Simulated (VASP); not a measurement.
# GW-BSE spectrum of CaO (Lime), part 2 of 3

Wanted: the lowest vertical excitons of CaO (Lime) and its absorption. The cell is of the rock-salt type, one of the forms listed for this formula. The start is a cell from a database of measured crystal structures.

VASP 6.6.1, plane waves and PAW; the level of theory is named at each step.

So far. Step 2 (Ground state): The cell has a gap of 3.65 eV on mesh and path. Step 3 (Empty bands): WAVECAR now holds 64 bands for 16 electrons. Its independent-particle dielectric tensor has xx, yy, zz = 3.9, 3.9, 3.9 on this mesh, which isn't tested for convergence in mesh or bands and lacks local fields.

## (4) G0W0

This step: G0W0 on PBE; plane waves and PAW (Ca_sv_GW, O_GW) (VASP 6.6.1).

G0W0 keeps orbitals and screening fixed and shifts each of the lowest NBANDSGW levels once. LWAVE keeps the quasiparticle levels in WAVECAR, and the W files hold the screened interaction for the next step.

The input, INCAR:

```
SYSTEM = CaO
PREC = Accurate
ENCUT = 440
ISMEAR = 0
SIGMA = 0.01
LREAL = .FALSE.
GGA = PE
NBANDS = 64
ALGO = EVGW0
NELMGW = 1
ENCUTGW = 100
NOMEGA = 48
PRECFOCK = Fast
NBANDSGW = 16
LWAVE = .TRUE.
LCHARG = .FALSE.
```

The input, POSCAR:

```
CaO
1.0
    0.0000000000      2.4065000000      2.4065000000
    2.4065000000      0.0000000000      2.4065000000
    2.4065000000      2.4065000000      0.0000000000
Ca O
1 1
Direct
    0.0000000000      0.0000000000      0.0000000000
    0.5000000000      0.5000000000      0.5000000000
```

The input, KPOINTS:

```
Automatic mesh
0
Gamma
8 8 8
0 0 0
```

Potentials, in the order of the species: Ca_sv_GW and O_GW (PBE family, release 64).

Started as:

```
$ mpirun -np 8 vasp_std
```

What it wrote:

```text
[banner, memory and clock lines left out]
running    8 mpi-ranks, on    1 nodes
 distrk:  each k-point on    8 cores,    1 groups
 distr:  one band on    1 cores,    8 groups

 POSCAR found type information on POSCAR CaO
 POSCAR found :  2 types and       2 ions
 [... a notice as in an earlier step ...]

|                                                                             |
|           W    W    AA    RRRRR   N    N  II  N    N   GGGG   !!!           |
|           W    W   A  A   R    R  NN   N  II  NN   N  G    G  !!!           |
|           W    W  A    A  R    R  N N  N  II  N N  N  G       !!!           |
|           W WW W  AAAAAA  RRRRR   N  N N  II  N  N N  G  GGG   !            |
|           WW  WW  A    A  R   R   N   NN  II  N   NN  G    G                |
|           W    W  A    A  R    R  N    N  II  N    N   GGGG   !!!           |
|                                                                             |
|     The default for ENCUTGWSOFT is different in this version of VASP.       |
|     please manually set ENCUTGWSOFT =100 in the INCAR file.                 |
|                                                                             |

 LDA part: xc-table for (Slater+PW92), standard interpolation
 found WAVECAR, reading the header
 POSCAR, INCAR and KPOINTS ok, starting setup
 FFT: planning ... GRIDC
 FFT: planning ... GRID_SOFT
 FFT: planning ... GRID
 reading WAVECAR
 the WAVECAR file was read successfully
 initial charge from wavefunction
 available memory per node:     72.23 GB, setting MAXMEM to     73962

 The Fermi energy was updated, please check that it is located mid-gap
 values below the HOMO (VB) or above the LUMO (CB) will cause erroneous energies
 E-fermi :   6.4158

 calculate exact exchange contribution
 the WAVEDER file was read successfully
energies w=
    0.000    0.000    1.313    0.000    2.620    0.000    3.917    0.000
    5.199    0.000    6.463    0.000    7.707    0.000    8.929    0.000
   10.128    0.000   11.305    0.000   12.461    0.000   13.598    0.000
   14.719    0.000   15.827    0.000   16.924    0.000   18.015    0.000
   19.103    0.000   20.193    0.000   21.290    0.000   22.399    0.000
   23.524    0.000   24.673    0.000   25.850    0.000   27.065    0.000
   28.325    0.000   29.639    0.000   31.019    0.000   32.477    0.000
   34.028    0.000   35.689    0.000   37.483    0.000   39.435    0.000
   41.578    0.000   43.953    0.000   46.610    0.000   49.617    0.000
   53.060    0.000   57.055    0.000   61.764    0.000   67.407    0.000
   74.312    0.000   82.962    0.000   94.124    0.000  109.075    0.000
  130.117    0.000  161.858    0.000  215.072    0.000  322.209    0.000
 responsefunction array rank=      72
 LDA part: xc-table for (Slater+PW92), standard interpolation

 min. memory requirement per mpi rank    233.0 MB, per node   1863.8 MB

 allocating   6 responsefunctions rank=    72
 shmem allocating  48 responsefunctions rank=    72
 response function shared by NCSHMEM nodes    1
 Doing            6  frequencies on each core in blocks of           48
NQ=   1    0.0000    0.0000    0.0000,
|.........|.........|.........|.........|.........|.........|.........|.........
 performed        518000 updates of chi_q(r,r)
 total number of BLAS operations         14.43 Gflops
NQ=   2    0.1250    0.0000    0.0000,
|.........|.........|.........|.........|.........|.........|.........|.........
 performed       1402000 updates of chi_q(r,r)
 total number of BLAS operations         41.64 Gflops
NQ=   3    0.2500    0.0000    0.0000,
|.........|.........|.........|.........|.........|.........|.........|.........
 performed       2286000 updates of chi_q(r,r)
 total number of BLAS operations         68.84 Gflops
NQ=   4    0.3750    0.0000    0.0000,
|.........|.........|.........|.........|.........|.........|.........|.........
 performed       3170000 updates of chi_q(r,r)
 total number of BLAS operations         97.84 Gflops
NQ=   5    0.5000    0.0000    0.0000,
|.........|.........|.........|.........|.........|.........|.........|.........
 performed       3849000 updates of chi_q(r,r)
 total number of BLAS operations        124.49 Gflops
NQ=   6    0.1250    0.1250    0.0000,
|.........|.........|.........|.........|.........|.........|.........|.........
 performed       4641000 updates of chi_q(r,r)
 total number of BLAS operations        147.31 Gflops
NQ=   7    0.2500    0.1250    0.0000,
|.........|.........|.........|.........|.........|.........|.........|.........
 performed       5943000 updates of chi_q(r,r)
 total number of BLAS operations        187.37 Gflops
NQ=   8    0.3750    0.1250    0.0000,
|.........|.........|.........|.........|.........|.........|.........|.........
 performed       7245000 updates of chi_q(r,r)
 total number of BLAS operations        235.55 Gflops
NQ=   9    0.5000    0.1250    0.0000,
|.........|.........|.........|.........|.........|.........|.........|.........
 performed       8547000 updates of chi_q(r,r)
 total number of BLAS operations        279.58 Gflops
NQ=  10   -0.3750    0.1250    0.0000,
|.........|.........|.........|.........|.........|.........|.........|.........
 performed       9849000 updates of chi_q(r,r)
 total number of BLAS operations        322.26 Gflops
NQ=  11   -0.2500    0.1250    0.0000,
|.........|.........|.........|.........|.........|.........|.........|.........
 performed      11151000 updates of chi_q(r,r)
 total number of BLAS operations        363.62 Gflops
NQ=  12   -0.1250    0.1250    0.0000,
|.........|.........|.........|.........|.........|.........|.........|.........
 performed      12179000 updates of chi_q(r,r)
 total number of BLAS operations        394.22 Gflops
NQ=  13    0.2500    0.2500    0.0000,
|.........|.........|.........|.........|.........|.........|.........|.........
 performed      12971000 updates of chi_q(r,r)
 total number of BLAS operations        417.05 Gflops
NQ=  14    0.3750    0.2500    0.0000,
|.........|.........|.........|.........|.........|.........|.........|.........
 performed      14273000 updates of chi_q(r,r)
 total number of BLAS operations        459.73 Gflops
NQ=  15    0.5000    0.2500    0.0000,
|.........|.........|.........|.........|.........|.........|.........|.........
 performed      15575000 updates of chi_q(r,r)
 total number of BLAS operations        501.09 Gflops
NQ=  16   -0.3750    0.2500    0.0000,
|.........|.........|.........|.........|.........|.........|.........|.........
 performed      16877000 updates of chi_q(r,r)
 total number of BLAS operations        542.45 Gflops
NQ=  17   -0.2500    0.2500    0.0000,
|.........|.........|.........|.........|.........|.........|.........|.........
 performed      17905000 updates of chi_q(r,r)
 total number of BLAS operations        571.08 Gflops
NQ=  18    0.3750    0.3750    0.0000,
|.........|.........|.........|.........|.........|.........|.........|.........
 performed      18697000 updates of chi_q(r,r)
 total number of BLAS operations        597.05 Gflops
NQ=  19    0.5000    0.3750    0.0000,
|.........|.........|.........|.........|.........|.........|.........|.........
 performed      19999000 updates of chi_q(r,r)
 total number of BLAS operations        638.40 Gflops
NQ=  20   -0.3750    0.3750    0.0000,
|.........|.........|.........|.........|.........|.........|.........|.........
 performed      21027000 updates of chi_q(r,r)
 total number of BLAS operations        675.33 Gflops
NQ=  21    0.5000    0.5000    0.0000,
|.........|.........|.........|.........|.........|.........|.........|.........
 performed      21659000 updates of chi_q(r,r)
 total number of BLAS operations        696.06 Gflops
NQ=  22    0.3750    0.2500    0.1250,
|.........|.........|.........|.........|.........|.........|.........|.........
 performed      22973000 updates of chi_q(r,r)
 total number of BLAS operations        739.15 Gflops
NQ=  23    0.5000    0.2500    0.1250,
|.........|.........|.........|.........|.........|.........|.........|.........
 performed      24480000 updates of chi_q(r,r)
 total number of BLAS operations        788.54 Gflops
NQ=  24   -0.3750    0.2500    0.1250,
|.........|.........|.........|.........|.........|.........|.........|.........
 performed      25676000 updates of chi_q(r,r)
 total number of BLAS operations        825.32 Gflops
NQ=  25    0.5000    0.3750    0.1250,
|.........|.........|.........|.........|.........|.........|.........|.........
 performed      26990000 updates of chi_q(r,r)
 total number of BLAS operations        865.75 Gflops
NQ=  26   -0.3750    0.3750    0.1250,
|.........|.........|.........|.........|.........|.........|.........|.........
 performed      28497000 updates of chi_q(r,r)
 total number of BLAS operations        912.11 Gflops
NQ=  27   -0.2500    0.3750    0.1250,
|.........|.........|.........|.........|.........|.........|.........|.........
 performed      29680000 updates of chi_q(r,r)
 total number of BLAS operations        952.12 Gflops
NQ=  28   -0.3750    0.5000    0.1250,
|.........|.........|.........|.........|.........|.........|.........|.........
 performed      30708000 updates of chi_q(r,r)
 total number of BLAS operations        983.73 Gflops
NQ=  29   -0.2500    0.5000    0.2500,
|.........|.........|.........|.........|.........|.........|.........|.........
 performed      31502000 updates of chi_q(r,r)
 total number of BLAS operations       1013.13 Gflops
 resolving degeneracies of screened two electron integrals

 calculate QP shifts <psi_nk| G(iteration)W_0 |psi_nk>: iteration 1
 writing wavefunctions
 entering main loop
```

It took 2.8 min on 8 MPI ranks of Intel Xeon Platinum 8259CL at 2.50GHz (Skylake/Cascade Lake), shared host; peak memory 2.2 GiB.

Parts of OUTCAR (step 4):

```text
The static configuration has the point symmetry O_h .

 Found     29 irreducible k-points:

   k-points           NKPTS =     29   k-points in BZ     NKDIM =    512   number of bands    NBANDS=     64

   NELECT =      16.0000    total number of electrons

 E-fermi :   6.4158

 QP shifts <psi_nk| G(iteration)W_0 |psi_nk>: iteration 1
 for sc-GW calculations column KS-energies equals QP-energies in previous step
 and V_xc(KS)=  KS-energies - (<T + V_ion + V_H > + <T+V_H+V_ion>^1  + <V_x>^1)
 k-point   1 :       0.0000    0.0000    0.0000
  band No.  KS-energies  QP-energies   sigma(KS)   V_xc(KS)     V^pw_x(r,r')   Z            occupation Imag(sigma)
    ...
      5     -10.9242     -12.6698     -21.8249     -19.2075     -30.6791       0.6669       2.0000       0.9886
      6       4.5890       3.8798     -20.0929     -19.1471     -24.4031       0.7498       2.0000       0.2110
      7       4.5890       3.8798     -20.0929     -19.1471     -24.4031       0.7498       2.0000       0.2110
      8       4.5890       3.8798     -20.0929     -19.1471     -24.4031       0.7498       2.0000       0.2110
      9       9.2864       9.9756      -9.9591     -10.7926      -6.2439       0.8269       0.0000      -0.1322
     10      10.8150      12.8979     -11.0220     -13.6182      -6.5784       0.8023       0.0000      -0.1819
     11      10.8150      12.8979     -11.0220     -13.6182      -6.5784       0.8023       0.0000      -0.1819
     12      10.8150      12.8979     -11.0220     -13.6182      -6.5784       0.8023       0.0000      -0.1819
    ...

 k-point   2 :       0.1250    0.0000    0.0000
  band No.  KS-energies  QP-energies   sigma(KS)   V_xc(KS)     V^pw_x(r,r')   Z            occupation Imag(sigma)
    ...
      5     -10.7101     -12.4812     -22.1405     -19.5155     -30.7119       0.6747       2.0000       0.9366
      6       4.0588       3.2491     -19.1031     -18.0231     -23.2440       0.7497       2.0000       0.2183
      7       4.3809       3.6567     -19.8006     -18.8343     -24.0804       0.7495       2.0000       0.2154
      8       4.3809       3.6567     -19.8006     -18.8343     -24.0804       0.7495       2.0000       0.2154
      9       9.9652      10.7564     -10.5816     -11.5486      -6.9316       0.8182       0.0000      -0.1369
     10      10.7737      12.7658     -11.1168     -13.6023      -6.7761       0.8015       0.0000      -0.1806
     11      11.0762      13.2163     -11.1939     -13.8642      -6.7036       0.8014       0.0000      -0.1893
     12      11.0762      13.2163     -11.1939     -13.8642      -6.7036       0.8014       0.0000      -0.1893
    ...

 k-point   3 :       0.2500    0.0000    0.0000
  band No.  KS-energies  QP-energies   sigma(KS)   V_xc(KS)     V^pw_x(r,r')   Z            occupation Imag(sigma)
    ...
      5     -10.2720     -12.0773     -22.6777     -20.0496     -30.8386       0.6869       2.0000       0.8569
      6       3.0681       2.0959     -17.8494     -16.5463     -21.9563       0.7461       2.0000       0.2522
      7       3.9379       3.1744     -19.2757     -18.2534     -23.5383       0.7468       2.0000       0.2278
      8       3.9379       3.1744     -19.2757     -18.2534     -23.5383       0.7468       2.0000       0.2278
      9      10.8360      12.6185     -10.8459     -13.0696      -6.5664       0.8016       0.0000      -0.1812
     10      11.4168      12.4598     -11.6189     -12.9217      -7.8876       0.8006       0.0000      -0.1648
     11      11.7626      14.0553     -11.6623     -14.5501      -7.0333       0.7939       0.0000      -0.2119
     12      11.7626      14.0553     -11.6623     -14.5501      -7.0333       0.7939       0.0000      -0.2119
    ...

[... 7 parts as in an earlier step ...]

[... 5 further parts left out ...]
```

Numbers from this step:

- quasiparticle gap on the mesh: 5.76 eV
- smallest direct quasiparticle gap on the mesh: 6.096 eV
- gap of the starting orbitals on the mesh: 3.654 eV

GW takes the gap from 3.654 to 5.760 eV. The value holds for 64 bands, ENCUTGW = 100 eV and this mesh, and isn't shown to be converged in them.

## Rerun on a finer frequency grid

The frequency grid of the run of step 4 drew no warning, which doesn't mean that it is fine enough. With NOMEGA = 48 and the range left to VASP, the grid reaches 322 eV, and near 10 eV its points lie 1.20 eV apart. A coarse grid also brings a wide broadening, because the default CSHIFT goes as OMEGAMAX/NOMEGA, and that shifts the quasiparticle levels.

The cure is more frequencies, with the end of the grid's dense part (OMEGAMAX) set by hand. CSHIFT is fixed as well, or the broadening would change with every grid. After a fresh ground state and empty bands, the GW step runs with these changes:

```diff
-NOMEGA = 48
+NOMEGA = 384
+MAXMEM = 1400
+OMEGAMAX = 30
+CSHIFT = 0.2
```

MAXMEM only caps each rank's memory. The series that tests it:

| run | NOMEGA | OMEGAMAX (eV) | CSHIFT (eV) | spacing near 10 eV (eV) | gap (eV) | wall time |
| --- | --- | --- | --- | --- | --- | --- |
| first run | 48 | default | default | 1.20 | 5.760 | 2.8 min |
| the same again | 48 | default | default | 1.20 | 5.760 | 4.8 min |
| test | 192 | 30 | 0.4 | 0.30 | 5.735 | 4.5 min |
| test | 192 | 30 | 0.2 | 0.30 | 5.725 | 4.8 min |
| rerun | 384 | 30 | 0.2 | 0.15 | 5.723 | 3.2 min |

Doubling the grid from 192 to 384 points moves the gap by 2 meV. Halving the broadening from 0.4 to 0.2 eV moves it by 10 meV. So the frequency integration is now good to about 0.02 eV. The first run was on 8 MPI ranks of Intel Xeon Platinum 8259CL at 2.50GHz (Skylake/Cascade Lake), shared host. The new runs used another build of VASP 6.6.1, on 8 MPI ranks of AMD EPYC (Zen 4) in a virtual machine, shared host.

The quasiparticle gap on this mesh is 5.72 eV, not 5.76 eV: the first grid put it 0.04 eV too high. The GW correction to the starting gap is +2.07 eV in place of +2.11 eV. The smallest direct gap goes from 6.10 to 6.06 eV. Any other number above that rests on the quasiparticle levels is still that of the coarse grid. Convergence in the bands, the response cutoff and the k mesh is a separate matter, which this test doesn't settle.

(Continued in part 3 of 3.)

[Lines on the potential files, build, host, timing and source positions are cut from VASP's logs without a mark.]

[Logs are printed without paths, hosts, clocks, repeated set-up lines and the standing remarks that a program may print on its own settings, such as how far it seeks lower states.]

[Hosts, paths, dates, database ids (printed as entryN), source tags and the programs' standing remarks are cut or masked in the printed files.]

[Pressures printed for these runs are not shown converged in the cutoff: they can be off by several GPa and have the wrong sign.]
